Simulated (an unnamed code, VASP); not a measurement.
# Pb (Pb(111) film of 4 layers): VASP beside the unnamed code, part 2 of 3

Aim: how closely do two programs agree when they are given the same cell, functional and k mesh? The cell is taken from a series of runs on this material, whose earlier steps may have relaxed, scaled, displaced or heated it; both programs get it as it stands.

VASP 6.6.1 and the unnamed code.

So far: Set-up; the unnamed code: zone-centre phonons, PBE.

### Step 3. VASP: zone-centre phonons, PBE

Level of this step: PBE; plane waves and PAW (Pb_d) (VASP).

The same cell, functional, mesh and smearing now go to VASP, with its own data sets.

Lines of VASP's logs that name or quote its potential files are left out.

INCAR reads:

```
SYSTEM = Pb
PREC = Accurate
ENCUT = 500
EDIFF = 1E-08
NELM = 120
ISMEAR = 1
SIGMA = 0.2
LREAL = .FALSE.
ALGO = Normal
GGA = PE
NBANDS = 34
LORBIT = 11
LWAVE = .FALSE.
LCHARG = .FALSE.
ISIF = 2
LDIPOL = .TRUE.
IDIPOL = 3
DIPOL = 0.5 0.5 0.239
LVHAR = .TRUE.
IBRION = 8
LASPH = .TRUE.
GGA_COMPAT = .FALSE.
NELMDL = -8
KPAR = 2
```

POSCAR reads:

```
Pb
1.0
    3.5146055303      0.0000000000      0.0000000000
   -1.7573027651      3.0437376735      0.0000000000
    0.0000000000      0.0000000000     40.9473019119
Pb
4
Direct
    0.0000000000      0.0000000000      0.1339059504
    0.3333333333      0.6666666667      0.2017504369
    0.6666666667      0.3333333333      0.2762700696
    0.0000000000      0.0000000000      0.3441145561
```

KPOINTS reads:

```
Automatic mesh
0
Gamma
6 6 1
0 0 0
```

PAW data sets: Pb_d (PBE family, release 64).

On the command line:

```
$ mpirun -np 2 vasp_std
```

What it wrote:

```text
[banner, memory and clock lines left out]
running    2 mpi-ranks, on    1 nodes
 distrk:  each k-point on    1 cores,    2 groups
 distr:  one band on    1 cores,    1 groups

 POSCAR found type information on POSCAR Pb
 POSCAR found :  1 types and       4 ions
 LDA part: xc-table for (Slater+PW92), standard interpolation
 POSCAR, INCAR and KPOINTS ok, starting setup
 FFT: planning ... GRIDC
 FFT: planning ... GRID_SOFT
 FFT: planning ... GRID
 WAVECAR not read
 entering main loop
       N       E                     dE             d eps       ncg     rms          rms(c)
DAV:   1     0.581258981706E+03    0.58126E+03   -0.24365E+04   564   0.134E+03
DAV:   2     0.379468317306E+02   -0.54331E+03   -0.53946E+03   508   0.406E+02
DAV:   3    -0.117050826159E+02   -0.49652E+02   -0.49100E+02   572   0.171E+02
DAV:   4    -0.138375246049E+02   -0.21324E+01   -0.21309E+01   592   0.481E+01
DAV:   5    -0.139208196869E+02   -0.83295E-01   -0.83294E-01   656   0.756E+00
DAV:   6    -0.139234703782E+02   -0.26507E-02   -0.26506E-02   704   0.153E+00
DAV:   7    -0.139235152366E+02   -0.44858E-04   -0.44855E-04   752   0.135E-01
DAV:   8    -0.139235159400E+02   -0.70335E-06   -0.70253E-06   736   0.186E-02    0.115E+00
DAV:   9    -0.138411901331E+02    0.82326E-01   -0.52216E-01   686   0.109E+01    0.686E-01
DAV:  10    -0.138281678314E+02    0.13022E-01   -0.16464E-01   638   0.467E+00    0.367E-01
DAV:  11    -0.138240296611E+02    0.41382E-02   -0.46694E-02   568   0.242E+00    0.196E-01
DAV:  12    -0.138222767728E+02    0.17529E-02   -0.46359E-03   564   0.662E-01    0.734E-02
DAV:  13    -0.138214918792E+02    0.78489E-03   -0.81642E-04   738   0.355E-01    0.381E-02
DAV:  14    -0.138212075996E+02    0.28428E-03   -0.72307E-04   566   0.277E-01    0.262E-02
[...]
DAV:  24    -0.138215390637E+02   -0.24643E-05   -0.82912E-08   312   0.104E-03    0.252E-04
DAV:  25    -0.138215400397E+02   -0.97606E-06   -0.35498E-08   336   0.170E-03    0.670E-05
DAV:  26    -0.138215402609E+02   -0.22120E-06   -0.19269E-10   354   0.548E-04    0.535E-05
DAV:  27    -0.138215405106E+02   -0.24972E-06   -0.27645E-09   310   0.382E-04    0.191E-05
DAV:  28    -0.138215406034E+02   -0.92774E-07    0.18246E-09   320   0.407E-04    0.196E-05
DAV:  29    -0.138215406593E+02   -0.55908E-07    0.24347E-09   300   0.230E-04    0.995E-06
DAV:  30    -0.138215406902E+02   -0.30836E-07    0.25672E-09   308   0.146E-04    0.127E-05
DAV:  31    -0.138215406973E+02   -0.71268E-08    0.25791E-09   286   0.119E-04
   1 F= -.13821541E+02 E0= -.13823568E+02  d E =0.608278E-02
 Linear response reoptimize wavefunctions to high precision
DAV:   1    -0.138215406991E+02   -0.18281E-08    0.26699E-09   294   0.426E-05
DAV:   2    -0.138215406992E+02   -0.65484E-10    0.27111E-09   296   0.244E-05
DAV:   3    -0.138215406991E+02    0.72760E-10    0.26908E-09   296   0.138E-05
 Linear response DOF=           4
 Linear response progress:
  Degree of freedom:   1/  4
       N       E                     dE             d eps       ncg     rms          rms(c)
RMM:   1    -0.319406319498E+00   -0.31941E+00   -0.22207E-01  2021   0.389E+00
RMM:   2    -0.321491536556E+00   -0.20852E-02   -0.10079E-02  2112   0.770E-01    0.172E-02
RMM:   3    -0.321579200758E+00   -0.87664E-04   -0.13514E-03  2250   0.235E-01    0.113E-02
RMM:   4    -0.321445849489E+00    0.13335E-03   -0.10121E-04  2210   0.696E-02    0.597E-03
RMM:   5    -0.321429079198E+00    0.16770E-04   -0.18053E-05  2333   0.246E-02    0.878E-03
RMM:   6    -0.321408649258E+00    0.20430E-04   -0.38652E-06  2301   0.995E-03    0.297E-03
RMM:   7    -0.321373629721E+00    0.35020E-04   -0.89188E-07  2258   0.548E-03    0.438E-04
RMM:   8    -0.321367336738E+00    0.62930E-05   -0.16696E-07  2293   0.211E-03    0.261E-04
RMM:   9    -0.321363725561E+00    0.36112E-05   -0.10575E-07  2267   0.936E-04    0.102E-04
RMM:  10    -0.321363537781E+00    0.18778E-06   -0.75409E-09  2377   0.449E-04    0.671E-05
RMM:  11    -0.321364543064E+00   -0.10053E-05   -0.11415E-09  2269   0.205E-04    0.234E-05
RMM:  12    -0.321364636933E+00   -0.93869E-07   -0.10462E-08  2381   0.954E-05    0.200E-05
RMM:  13    -0.321364730744E+00   -0.93811E-07   -0.54400E-09  2248   0.487E-05    0.129E-05
RMM:  14    -0.321364985360E+00   -0.25462E-06   -0.55579E-09  2319   0.351E-05    0.257E-06
RMM:  15    -0.321364960100E+00    0.25260E-07   -0.79572E-10  2349   0.165E-05    0.114E-06
RMM:  16    -0.321364951389E+00    0.87116E-08   -0.11839E-10  2125   0.880E-06    0.609E-07
 first order change of Fermi-energy   0.16913E-03
 force on displaced ion       1 direction 1 :  -0.344   0.001   0.001
 Linear response progress:
  Degree of freedom:   2/  4
       N       E                     dE             d eps       ncg     rms          rms(c)
RMM:   1    -0.147225488370E+01   -0.14723E+01   -0.44422E+00   723   0.421E+01
RMM:   2    -0.734772015984E+00    0.73748E+00   -0.36884E+00   684   0.201E+01    0.102E+00
RMM:   3    -0.395330093808E+01   -0.32185E+01    0.15029E+01   661   0.874E+00    0.535E+00
RMM:   4    -0.373853082671E+00    0.35794E+01   -0.89196E-01   561   0.446E+00    0.196E-01
RMM:   5    -0.374274250212E+00   -0.42117E-03   -0.90136E-02   745   0.179E+00    0.848E-02
RMM:   6    -0.375940772531E+00   -0.16665E-02   -0.12866E-02   766   0.571E-01    0.685E-02
RMM:   7    -0.376323947025E+00   -0.38317E-03   -0.33593E-03   716   0.234E-01    0.415E-02
RMM:   8    -0.376554148640E+00   -0.23020E-03   -0.94871E-04   780   0.132E-01    0.190E-02
RMM:   9    -0.376567611973E+00   -0.13463E-04   -0.27977E-04   846   0.559E-02    0.971E-03
RMM:  10    -0.376588057801E+00   -0.20446E-04   -0.62738E-05   838   0.291E-02    0.511E-03
RMM:  11    -0.376606392474E+00   -0.18335E-04   -0.15552E-05   809   0.162E-02    0.333E-03
RMM:  12    -0.376632846873E+00   -0.26454E-04   -0.66232E-06   727   0.809E-03    0.231E-03
RMM:  13    -0.376664862269E+00   -0.32015E-04   -0.36582E-06   737   0.508E-03    0.120E-03
RMM:  14    -0.376677786193E+00   -0.12924E-04   -0.15215E-06   822   0.314E-03    0.690E-04
[...]
RMM:  21    -0.376703127245E+00   -0.39601E-07    0.31551E-09   779   0.159E-04    0.215E-05
RMM:  22    -0.376702918986E+00    0.20826E-06    0.32953E-08   817   0.831E-05    0.152E-05
RMM:  23    -0.376702666514E+00    0.25247E-06    0.10597E-08   846   0.686E-05    0.170E-05
RMM:  24    -0.376702562159E+00    0.10435E-06   -0.13438E-08   792   0.418E-05    0.548E-06
RMM:  25    -0.376702460005E+00    0.10215E-06    0.47677E-09   827   0.236E-05    0.254E-06
RMM:  26    -0.376702428665E+00    0.31340E-07   -0.16542E-09   823   0.130E-05    0.180E-06
RMM:  27    -0.376702417515E+00    0.11150E-07   -0.41639E-09   865   0.983E-06    0.411E-07
RMM:  28    -0.376702414271E+00    0.32440E-08   -0.18303E-09   719   0.689E-06    0.173E-07
 first order change of Fermi-energy   0.17004E-01
 force on displaced ion       1 direction 3 :  -0.000   0.000  -2.779
 Linear response progress:
  Degree of freedom:   3/  4
       N       E                     dE             d eps       ncg     rms          rms(c)
RMM:   1    -0.319311953618E+00   -0.31931E+00   -0.20977E-01  2005   0.394E+00
RMM:   2    -0.321496856211E+00   -0.21849E-02   -0.11733E-02  2141   0.813E-01    0.161E-02
RMM:   3    -0.321624679767E+00   -0.12782E-03   -0.15339E-03  2279   0.252E-01    0.103E-02
RMM:   4    -0.321519531289E+00    0.10515E-03   -0.11205E-04  2221   0.738E-02    0.571E-03
RMM:   5    -0.321504981906E+00    0.14549E-04   -0.17251E-05  2357   0.253E-02    0.607E-03
RMM:   6    -0.321494791640E+00    0.10190E-04   -0.24792E-06  2298   0.925E-03    0.321E-03
RMM:   7    -0.321459316523E+00    0.35475E-04   -0.89759E-07  2225   0.559E-03    0.678E-04
RMM:   8    -0.321451790789E+00    0.75257E-05   -0.19389E-07  2291   0.222E-03    0.452E-04
RMM:   9    -0.321448996371E+00    0.27944E-05   -0.20843E-09  2355   0.901E-04    0.316E-04
RMM:  10    -0.321439469681E+00    0.95267E-05    0.20855E-08  2312   0.592E-04    0.311E-04
RMM:  11    -0.321443040260E+00   -0.35706E-05   -0.68561E-08  2169   0.294E-04    0.617E-05
RMM:  12    -0.321443642971E+00   -0.60271E-06   -0.19334E-08  2430   0.127E-04    0.286E-05
RMM:  13    -0.321443858736E+00   -0.21577E-06   -0.18957E-08  2376   0.571E-05    0.170E-05
RMM:  14    -0.321444101253E+00   -0.24252E-06   -0.72207E-09  2370   0.325E-05    0.367E-06
RMM:  15    -0.321444210183E+00   -0.10893E-06   -0.22335E-09  2368   0.183E-05    0.419E-06
RMM:  16    -0.321444156403E+00    0.53781E-07   -0.22436E-09  2238   0.105E-05    0.905E-07
RMM:  17    -0.321444144859E+00    0.11543E-07   -0.18394E-09  1861   0.717E-06    0.356E-07
RMM:  18    -0.321444152947E+00   -0.80877E-08    0.17518E-10  1739   0.590E-06    0.162E-07
 first order change of Fermi-energy   0.41728E-03
 force on displaced ion       2 direction 1 :  -0.530   0.002  -0.001
 Linear response progress:
  Degree of freedom:   4/  4
       N       E                     dE             d eps       ncg     rms          rms(c)
RMM:   1    -0.138989818725E+01   -0.13899E+01   -0.40678E+00   740   0.415E+01
RMM:   2    -0.568282365953E+00    0.82162E+00   -0.20946E+00   689   0.198E+01    0.987E-01
RMM:   3    -0.330282527644E+01   -0.27345E+01    0.18127E+01   685   0.831E+00    0.516E+00
RMM:   4    -0.374688883208E+00    0.29281E+01   -0.83767E-01   536   0.424E+00    0.189E-01
RMM:   5    -0.376134152158E+00   -0.14453E-02   -0.79750E-02   739   0.168E+00    0.770E-02
RMM:   6    -0.377701598080E+00   -0.15674E-02   -0.11309E-02   785   0.521E-01    0.669E-02
RMM:   7    -0.377870937134E+00   -0.16934E-03   -0.20180E-03   788   0.197E-01    0.489E-02
RMM:   8    -0.378043502266E+00   -0.17257E-03   -0.12751E-03   790   0.116E-01    0.200E-02
RMM:   9    -0.378022960000E+00    0.20542E-04   -0.26674E-04   776   0.535E-02    0.122E-02
RMM:  10    -0.378011045306E+00    0.11915E-04   -0.45219E-05   822   0.281E-02    0.633E-03
RMM:  11    -0.378009526828E+00    0.15185E-05   -0.15237E-05   865   0.163E-02    0.382E-03
RMM:  12    -0.378009260684E+00    0.26614E-06   -0.31267E-06   819   0.890E-03    0.288E-03
RMM:  13    -0.378023165901E+00   -0.13905E-04    0.12267E-07   722   0.549E-03    0.167E-03
RMM:  14    -0.378042455622E+00   -0.19290E-04   -0.16398E-06   851   0.479E-03    0.126E-03
[...]
RMM:  21    -0.378061430441E+00    0.38112E-07    0.51252E-08   864   0.156E-04    0.262E-05
RMM:  22    -0.378061253557E+00    0.17688E-06    0.13232E-08   749   0.985E-05    0.146E-05
RMM:  23    -0.378061030739E+00    0.22282E-06    0.41916E-08   849   0.709E-05    0.933E-06
RMM:  24    -0.378060848180E+00    0.18256E-06    0.29361E-08   832   0.366E-05    0.513E-06
RMM:  25    -0.378060756415E+00    0.91765E-07    0.13704E-08   839   0.229E-05    0.239E-06
RMM:  26    -0.378060733281E+00    0.23134E-07   -0.10845E-09   850   0.143E-05    0.102E-06
RMM:  27    -0.378060720200E+00    0.13081E-07    0.43605E-09   739   0.107E-05    0.761E-07
RMM:  28    -0.378060723853E+00   -0.36536E-08   -0.11670E-09   735   0.849E-06    0.218E-07
 first order change of Fermi-energy   0.61175E-01
 force on displaced ion       2 direction 3 :   0.000   0.000  -0.775
 Linear response finished
```

### Rerun: the dipole correction in a response run

The input of VASP's phonon run in step 3 combines linear response (IBRION = 8) with the dipole correction (LDIPOL). VASP doesn't warn of that, but in this version the combination can spoil the modes that move atoms along the normal. The modes show it: a free slab can be moved in any direction at no cost, so three of them must be zero, yet only two lie within 10 cm⁻¹ of zero.

The rerun leaves the dipole correction out. Changes to INCAR:

```diff
-LDIPOL = .TRUE.
-IDIPOL = 3
-DIPOL = 0.5 0.5 0.239
-LVHAR = .TRUE.
```

VASP rounds the bands to 36 for these ranks. The runs of the test:

| run | LDIPOL |
| --- | --- |
| first run | on |
| rerun | off |
| finite displacements | on |

The modes in cm⁻¹, with imaginary ones negative and each column sorted, so that a row need not be the same vibration throughout:

| no. | first run | rerun | finite displacements |
| --- | --- | --- | --- |
| 1 | -49.1 | -0.5 | -0.5 |
| 2 | -0.5 | -0.5 | -0.5 |
| 3 | -0.5 | -0.4 | -0.2 |
| 4 | 14.5 | 14.5 | 14.9 |
| 5 | 14.5 | 14.5 | 14.9 |
| 6 | 23.7 | 24.2 | 24.5 |
| 7 | 29.2 | 29.2 | 29.4 |
| 8 | 29.2 | 29.2 | 29.4 |
| 9 | 35.0 | 35.1 | 35.2 |
| 10 | 35.0 | 35.1 | 35.2 |
| 11 | 72.7 | 53.6 | 53.7 |
| 12 | 76.7 | 76.7 | 76.6 |

Finite displacements (IBRION = 6) are an independent check, and do work with the dipole correction. Row by row, the rerun and that check differ by at most 0.4 cm⁻¹. The first run was on 2 MPI ranks of Intel Xeon Platinum 8488C (Sapphire Rapids), shared host. The new runs used another build of VASP 6.6.1, on 8 MPI ranks of AMD EPYC (Zen 3) in a virtual machine, shared host.

Row by row, the first run and the rerun differ most at no. 1 (-49.1 against -0.5 cm⁻¹) and no. 11 (72.7 against 53.6 cm⁻¹). These values supersede the first ones. Other numbers and conclusions above still rest on the first settings, and may be off too.

(Part 2 of 3 ends here.)

[Lines on the potential files, build, host, timing and source positions are cut from VASP's logs without a mark.]

[Logs are printed without paths, hosts, clocks, repeated set-up lines and the standing remarks that a program may print on its own settings, such as how far it seeks lower states.]

[Hosts, paths, dates, database ids (printed as entryN), source tags and the programs' standing remarks are cut or masked in the printed files.]

[VASP runs that did not converge can be left out without a line of their own.]
